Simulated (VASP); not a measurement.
# NaIr2 (P4_2/nmc) in VASP: relaxation of cell and atoms with PBE

Aim: the relaxation of cell and atoms of NaIr2 with PBE.

Program: VASP 6.6.1. These are calculated values, not measurements. Logs are shortened: lines on timing, memory, paths and dates and some standing lists are left out, and cuts for length are marked.

**1. The cell of the first run**

It takes space group P4_2/nmc (No. 137, tetragonal). The conventional cell has a = 4.132 Å, b = 4.132 Å, c = 5.949 Å, α = 90.00°, β = 90.00°, γ = 90.00°. Within 3.2 Å of Na (site symmetry -4m2) lie 8 Ir at 2.39 to 2.72 Å. Ir (site symmetry 2mm) has 4 Na at 2.39 to 2.72 Å and 6 Ir at 2.97 Å within 3.2 Å.

**2. Relaxation of cell and atoms, PBE**

Contents of INCAR:

```
SYSTEM = NaIr2
ALGO = Normal ; EDIFF = 1E-7
EDIFFG = -0.04 ; ENCUT = 600
GGA = PE ; IBRION = 2
ISIF = 3 ; ISMEAR = 0
LASPH = .TRUE. ; LCHARG = .FALSE.
LREAL = .FALSE. ; LWAVE = .FALSE.
NELM = 60 ; NSW = 90
PREC = Accurate ; SIGMA = 0.1
```

Contents of KPOINTS:

```
k-points
0
G
  4 4 4
  0 0 0
```

Contents of POSCAR:

```
NaIr2
1.0
    4.1320738899      0.0000000000      0.0000000000
    0.0000000000      4.1320738899      0.0000000000
    0.0000000000      0.0000000000      5.9485961258
Na Ir
2 4
Direct
    0.0000000000      0.0000000000      0.0000000000
    0.5000000000      0.5000000000      0.5000000000
    0.0000000000      0.5000000000      0.2030000000
    0.0000000000      0.5000000000      0.7030000000
    0.5000000000      0.0000000000      0.2970000000
    0.5000000000      0.0000000000      0.7970000000
```

Potentials or basis: VASP PAW PBE potentials, release 64 (Na_pv, Ir).

Started as:

```sh
cat potpaw_PBE.64/Na_pv/POTCAR potpaw_PBE.64/Ir/POTCAR > POTCAR
mpirun -np 1 vasp_std > vasp.out
```

OUTCAR:

```text
SYSTEM = NaIr2
   EDIFF = 1E-7
   EDIFFG = -0.04
   ENCUT = 600
   GGA = PE
   IBRION = 2
   ISIF = 3
   ISMEAR = 0
   LASPH = .TRUE.
   LREAL = .FALSE.
   NELM = 60
   NSW = 90
   PREC = Accurate

 ion  position               nearest neighbor table
   1  0.000  0.000  0.000-   3 2.39   6 2.39   3 2.39   6 2.39   5 2.72   4 2.72   5 2.72   4 2.72

   2  0.500  0.500  0.500-   4 2.39   5 2.39   5 2.39   4 2.39   3 2.72   6 2.72   3 2.72   6 2.72

   3  0.000  0.500  0.203-   1 2.39   1 2.39   2 2.72   2 2.72   4 2.97   4 2.97   5 2.97   5 2.97
                             5 2.97   5 2.97
   4  0.000  0.500  0.703-   2 2.39   2 2.39   1 2.72   1 2.72   3 2.97   3 2.97   6 2.97   6 2.97
                             6 2.97   6 2.97
   5  0.500  0.000  0.297-   2 2.39   2 2.39   1 2.72   1 2.72   6 2.97   6 2.97   3 2.97   3 2.97
                             3 2.97   3 2.97
   6  0.500  0.000  0.797-   1 2.39   1 2.39   2 2.72   2 2.72   5 2.97   5 2.97   4 2.97   4 2.97
                             4 2.97   4 2.97

  LATTYP: Found a simple tetragonal cell.
 ALAT       =     4.1320738899
 C/A-ratio  =     1.4396151386

  Lattice vectors:

 A1 = (   4.1320738899,   0.0000000000,   0.0000000000)
 A2 = (   0.0000000000,   4.1320738899,   0.0000000000)
 A3 = (   0.0000000000,   0.0000000000,   5.9485961258)

Analysis of symmetry for initial positions (statically):
=====================================================================
 Subroutine PRICEL returns:
 Original cell was already a primitive cell.

 Routine SETGRP: Setting up the symmetry group for a
 simple tetragonal supercell.

 Subroutine GETGRP returns: Found 16 space group operations
 (whereof  8 operations were pure point group operations)
 out of a pool of 16 trial point group operations.

The static configuration has the point symmetry D_2d.
 The point group associated with its full space group is D_4h.

Analysis of symmetry for dynamics (positions and initial velocities):
=====================================================================
 Subroutine PRICEL returns:
 Original cell was already a primitive cell.

 Routine SETGRP: Setting up the symmetry group for a
 simple tetragonal supercell.

 Subroutine GETGRP returns: Found 16 space group operations
 (whereof  8 operations were pure point group operations)
 out of a pool of 16 trial point group operations.

The dynamic configuration has the point symmetry D_2d.
 The point group associated with its full space group is D_4h.

 Subroutine INISYM returns: Found 16 space group operations
 (whereof  8 operations are pure point group operations),
 and found     1 'primitive' translations

----------------------------------------------------------------------------------------

                                     Primitive cell

  volume of cell :     101.5665

  direct lattice vectors                    reciprocal lattice vectors
     4.132073890  0.000000000  0.000000000     0.242009225  0.000000000  0.000000000
     0.000000000  4.132073890  0.000000000     0.000000000  0.242009225  0.000000000
     0.000000000  0.000000000  5.948596126     0.000000000  0.000000000  0.168106891

  length of vectors
     4.132073890  4.132073890  5.948596126     0.242009225  0.242009225  0.168106891

  position of ions in fractional coordinates (direct lattice)
     0.000000000  0.000000000  0.000000000
     0.500000000  0.500000000  0.500000000
     0.000000000  0.500000000  0.203000000
     0.000000000  0.500000000  0.703000000
     0.500000000  0.000000000  0.297000000
     0.500000000  0.000000000  0.797000000

  ion indices of the primitive-cell ions
   primitive index   ion index
                 1           1
                 2           2
                 3           3
                 4           4
                 5           5
                 6           6

----------------------------------------------------------------------------------------

 KPOINTS: k-points

Automatic generation of k-mesh.
 Grid dimensions read from file:
 generate k-points for:    4    4    4

 Generating k-lattice:

  Cartesian coordinates                     Fractional coordinates (reciprocal lattice)
     0.060502306  0.000000000  0.000000000     0.250000000  0.000000000  0.000000000
     0.000000000  0.060502306  0.000000000     0.000000000  0.250000000  0.000000000
     0.000000000  0.000000000  0.042026723     0.000000000  0.000000000  0.250000000

  Length of vectors
     0.060502306  0.060502306  0.042026723

  Shift w.r.t. Gamma in fractional coordinates (k-lattice)
     0.000000000  0.000000000  0.000000000

 Subroutine IBZKPT returns following result:
 ===========================================

 Found     18 irreducible k-points:

 Following reciprocal coordinates:
            Coordinates               Weight
  0.000000  0.000000  0.000000      1.000000
  0.250000  0.000000  0.000000      4.000000
  0.500000  0.000000  0.000000      2.000000
  0.250000  0.250000  0.000000      4.000000
  0.500000  0.250000  0.000000      4.000000
  0.500000  0.500000  0.000000      1.000000
[... 10 lines left out ...]
  0.500000  0.250000  0.500000      4.000000
  0.500000  0.500000  0.500000      1.000000
   k-points           NKPTS =     18   k-points in BZ     NKDIM =     18   number of bands    NBANDS=     30
   number of dos      NEDOS =    301   number of ions     NIONS =      6
   total plane-waves  NPLWV =  62208
   dimension x,y,z NGX =    36 NGY =   36 NGZ =   48
   dimension x,y,z NGXF=    72 NGYF=   72 NGZF=   96
   ions per type =               2   4
   NGX,Y,Z   is equivalent  to a cutoff of  14.48, 14.48, 13.41 a.u.
   NGXF,Y,Z  is equivalent  to a cutoff of  28.97, 28.97, 26.83 a.u.
 SYSTEM =  NaIr2
   PREC   = accura    normal or accurate (medium, high low for compatibility)
   ISTART =      0    job   : 0-new  1-cont  2-samecut
   ICHARG =      2    charge: 1-file 2-atom 10-const
   ISPIN  =      1    spin polarized calculation?
   LNONCOLLINEAR =      F non collinear calculations
   LSORBIT =      F    spin-orbit coupling
   LASPH  =      T    aspherical Exc in radial PAW
   ENCUT  =  600.0 eV  44.10 Ry    6.64 a.u.   8.25  8.25 11.88*2*pi/ulx,y,z
   NELM   =     60;   NELMIN=  2; NELMDL= -5     # of ELM steps
   EDIFF  = 0.1E-06   stopping-criterion for ELM
   LREAL  =      F    real-space projection
   EDIFFG = -.4E-01   stopping-criterion for IOM
   NSW    =     90    number of steps for IOM
   IBRION =      2    ionic relax: 0-MD 1-quasi-New 2-CG
   NFREE  =      1    steps in history (QN), initial steepest desc. (CG)
   ISIF   =      3    stress and relaxation
   ISYM   =      2    0-nonsym 1-usesym 2-fastsym
   POTIM  = 0.5000    time-step for ionic-motion
   TEBEG  =    0.0;   TEEND  =   0.0 temperature during run
   PSTRESS=    0.0 pullay stress
   NELECT =      50.0000    total number of electrons
   NUPDOWN=      -1.0000    fix difference up-down
   EMIN   =  10.00;   EMAX   =-10.00  energy-range for DOS
   EFERMI =   0.00;   METHOD = LEGACY
   ISMEAR =     0;   SIGMA  =   0.10  broadening in eV -4-tet -1-fermi 0-gaus
   EFERMI_NEDOS =   21; number of points for ismear=-14 and -15
   IALGO  =     38    algorithm
   IMIX   =      4    mixing-type and parameters
     AMIX     =   0.40;   BMIX     =  1.00
     AMIX_MAG =   1.60;   BMIX_MAG =  1.00
  volume/ion in A,a.u.               =      16.93       114.23
  Fermi-wavevector in a.u.,A,eV,Ry     =   1.292651  2.442756 22.734609  1.670947
  Thomas-Fermi vector in A             =   2.424346
   LORBIT       =      0    0 simple, 1 ext, 2 COOP (PROOUT), +10 PAW based schemes
   GGA     = PE    functional components
   LHFCALC =     F    Hartree Fock is set to
   AEXX    =    0.0000 exact exchange contribution
   IVDW    =     0    specifies the selected vdW correction
   LEPSILON=     F    determine dielectric tensor
   LRPA    =     F    only Hartree local field effects (RPA)
 conjugate gradient relaxation of ions
 non-spin polarized calculation
 Gauss-broadening in eV      SIGMA  =   0.10
  energy-cutoff  :      600.00
  volume of cell :      101.57
 maximum number of plane-waves:      3402
 NGX is ok and might be reduce to    36
   NGX = 17   NGY = 17   NGZ = 23

--------------------------------------- Ionic step        1  -------------------------------------------

 number of electron      50.0000008 magnetization

 Free energy of the ion-electron system (eV)
  ---------------------------------------------------
  ext. energy  EPLUGINS =         0.00000000
  ---------------------------------------------------
  free energy    TOTEN  =       -26.25465376 eV

  energy without entropy =      -26.19509099  energy(sigma->0) =      -26.22487237

------------------------ aborting loop because EDIFF is reached ----------------------------------------

  FORCE on cell =-STRESS in cart. coord.  units (eV):
  Direction    XX          YY          ZZ          XY          YZ          ZX
  --------------------------------------------------------------------------------------
  -------------------------------------------------------------------------------------
  Total        3.5989513      3.5989513      1.1040384      0.0000000      0.0000000      0.0000000
  in kB       56.7722239     56.7722239     17.4158271      0.0000000      0.0000000      0.0000000
  external PRESSURE =      43.6534250 kB  Pullay stress =       0.0000000 kB
[... 101 lines left out ...]
  FREE ENERGIE OF THE ION-ELECTRON SYSTEM (eV)
  ---------------------------------------------------
  free  energy   TOTEN  =       -27.1164559025 eV

  energy  without entropy=      -27.0641457530  energy(sigma->0) =      -27.09030083

 E-fermi :   3.5911     XC(G=0): -10.5936

 val. band max:        3.5908764002   @ k =   0.2500   0.2500   0.2500
 cond. band min:       3.5938410382   @ k =   0.0000   0.0000   0.2500
 fundamental gap:      0.0029646380
 Fermi energy:         3.5910869352

 k-point     1 :       0.0000    0.0000    0.0000
  band No.  band energies     occupation
      1     -18.7831      2.00000
      2     -18.7831      2.00000
      3     -18.7791      2.00000
      4     -18.7791      2.00000
      5     -18.7274      2.00000
      6     -18.7206      2.00000
[... 583 lines left out ...]
     29       4.1291      0.00000
     30       4.1291      0.00000

 E-fermi :   2.5136     XC(G=0):  -9.8567

 val. band max:        2.5113923628   @ k =   0.0000   0.0000   0.0000
 cond. band min:       2.5182447433   @ k =   0.2500   0.0000   0.5000
 fundamental gap:      0.0068523806
 Fermi energy:         2.5136477903

 k-point     1 :       0.0000    0.0000    0.0000
  band No.  band energies     occupation
      1     -19.8817      2.00000
      2     -19.8817      2.00000
      3     -19.8785      2.00000
      4     -19.8785      2.00000
      5     -19.8663      2.00000
      6     -19.8633      2.00000
[... 583 lines left out ...]
     29       2.5975      0.23541
     30       2.5975      0.23541

[... ionic steps 4 to 43 ...]

--------------------------------------- Ionic step       44  -------------------------------------------

 number of electron      49.9999946 magnetization

------------------------ aborting loop because EDIFF is reached ----------------------------------------
[... 75 lines left out ...]
--------------------------------------- Ionic step       46  -------------------------------------------

 number of electron      49.9999943 magnetization

 Free energy of the ion-electron system (eV)
  ---------------------------------------------------
  ext. energy  EPLUGINS =         0.00000000
  ---------------------------------------------------
  free energy    TOTEN  =       -29.02369349 eV

  energy without entropy =      -28.96742044  energy(sigma->0) =      -28.99555697

 E-fermi :   2.9747     XC(G=0): -10.1738

 val. band max:        2.9659433379   @ k =   0.2500   0.2500   0.2500
 cond. band min:       3.0257998390   @ k =   0.5000   0.2500   0.2500
 fundamental gap:      0.0598565011
 Fermi energy:         2.9747172522

 k-point     1 :       0.0000    0.0000    0.0000
  band No.  band energies     occupation
      1     -19.3794      2.00000
      2     -19.3794      2.00000
      3     -19.3758      2.00000
      4     -19.3758      2.00000
      5     -19.3498      2.00000
      6     -19.3455      2.00000
[... 616 lines left out ...]
  FREE ENERGIE OF THE ION-ELECTRON SYSTEM (eV)
  ---------------------------------------------------
  free  energy   TOTEN  =       -29.0236934915 eV

  energy  without entropy=      -28.9674204416  energy(sigma->0) =      -28.99555697

 reached required accuracy - stopping structural energy minimisation
```

Wall time 36 min (1 thread of Oxide Virtual Turin-like, shared host); peak memory 0.26 GiB.

Results:

```
Free energy                           : -29.0237 eV
Relaxed volume                        : 21.44 Å³/atom
Relaxed cell                          : a = 5.211 Å, b = 5.211 Å, c = 4.736 Å, α = 90.00°, β = 90.00°, γ = 90.00°
Space group after relaxing (to 0.1 Å) : I4/mmm (No. 139)
Energy gained by relaxing             : 461.5 meV/atom
Ionic steps                           : 46
Pressure after relaxing               : -0.2 GPa
Largest force after relaxing          : 0.032 eV/Å
```

Forces in eV/Å, atoms in the order of the input:
```
Na   0.000  0.000  0.000
Na   0.000  0.000  0.000
Ir   0.000  0.000 -0.032
Ir   0.000  0.000 -0.032
Ir   0.000  0.000  0.032
Ir   0.000  0.000  0.032
```

Stress tensor (GPa, compression positive):
```
-0.22  0.00  0.00
 0.00 -0.22  0.00
 0.00  0.00 -0.02
```

Step by step:
```
step  energy change (eV)  largest force (eV/Å)  pressure (GPa)  volume (Å³)
   1              0.0000                2.3401            4.37       101.57
   3             -0.8618                0.5855           -5.26       111.23
   5             -1.0531                0.1223            0.92       104.13
   7             -1.1908                0.0082           -0.43       105.98
   9             -2.0946                0.8759            6.36       111.41
  11             -2.1336                0.8321            4.17       111.10
  13             -2.1614                0.8412            4.57       112.29
  15             -2.1713                0.8364            5.20       113.54
  17             -2.2489                0.7918            3.55       115.88
  19             -2.4027                0.6164           -2.10       126.71
  21             -2.5830                0.4346            0.20       131.26
  23             -2.6016                0.3801            0.25       133.12
  25             -2.6287                0.2814           -1.50       137.73
  27             -2.6649                0.1625            0.29       137.34
  29             -2.7050                0.0326           -0.90       137.73
  31             -2.7187                0.0309           -0.80       136.35
  33             -2.7385                0.1260            0.38       131.35
  35             -2.7434                0.1660            0.04       129.93
  37             -2.7503                0.1309           -0.59       130.71
  39             -2.7519                0.1050           -1.04       131.30
  41             -2.7589                0.0699           -0.75       130.93
  43             -2.7642                0.0030           -0.16       130.21
  45             -2.7676                0.0246           -0.50       129.45
  46             -2.7690                0.0317           -0.15       128.63
```

Final structure:
```
CELL_PARAMETERS angstrom
5.21140 0.00000 0.00000
0.00000 5.21140 0.00000
0.00000 0.00000 4.73642
ATOMIC_POSITIONS crystal
Na 0.00000 0.00000 0.00000
Na 0.50000 0.50000 0.50000
Ir 0.00000 0.50000 0.25241
Ir 0.00000 0.50000 0.75241
Ir 0.50000 0.00000 0.24759
Ir 0.50000 0.00000 0.74759
```

Caveat: the k points lie up to 0.33 Å⁻¹ apart in the final cell; the volume moved by over 15 % at a fixed basis, so the end points are rough; the highest band isn't always empty, so the run may have too few bands; spin-orbit coupling is left out, which moves the levels of the heavy elements.

Checking the settings:

There is a warning in the output of the VASP run above:

```
Your highest band is occupied at some k-points! Unless you are
performing a calculation for an insulator or semiconductor, without
unoccupied bands, you have included TOO FEW BANDS!! Please increase
the parameter NBANDS in file INCAR to ensure that the highest band
is unoccupied at all k-points. It is always recommended to include
a few unoccupied bands to accelerate the convergence of
molecular-dynamics runs (even for insulators or semiconductors),
since the presence of unoccupied bands improves wavefunction
prediction and helps to suppress 'band-crossings'.
```

With 30 bands the highest one wasn't always empty. A run without an empty band can't tell whether further states should be occupied, and if they should, its results are off.

So the calculation was run again with this line in the INCAR, and nothing else changed:

```
NBANDS = 42
```

The warning no longer appears.

|  | first run | second run |
| --- | --- | --- |
| energy per atom, σ → 0 (eV) | -4.8326 | -4.8328 |
| relaxed volume per atom (Å³) | 21.44 | 21.39 |
| relaxed length of the first cell vector (Å) | 5.211 | 5.205 |
| relaxed length of the third cell vector (Å) | 4.736 | 4.737 |

Here the values hardly move, which could only be known by checking.

Both runs used VASP 6.6.1, the later one in a build with local bug fixes. The second took 40 min on one core of an Intel Xeon Platinum 8375C, on a shared host.
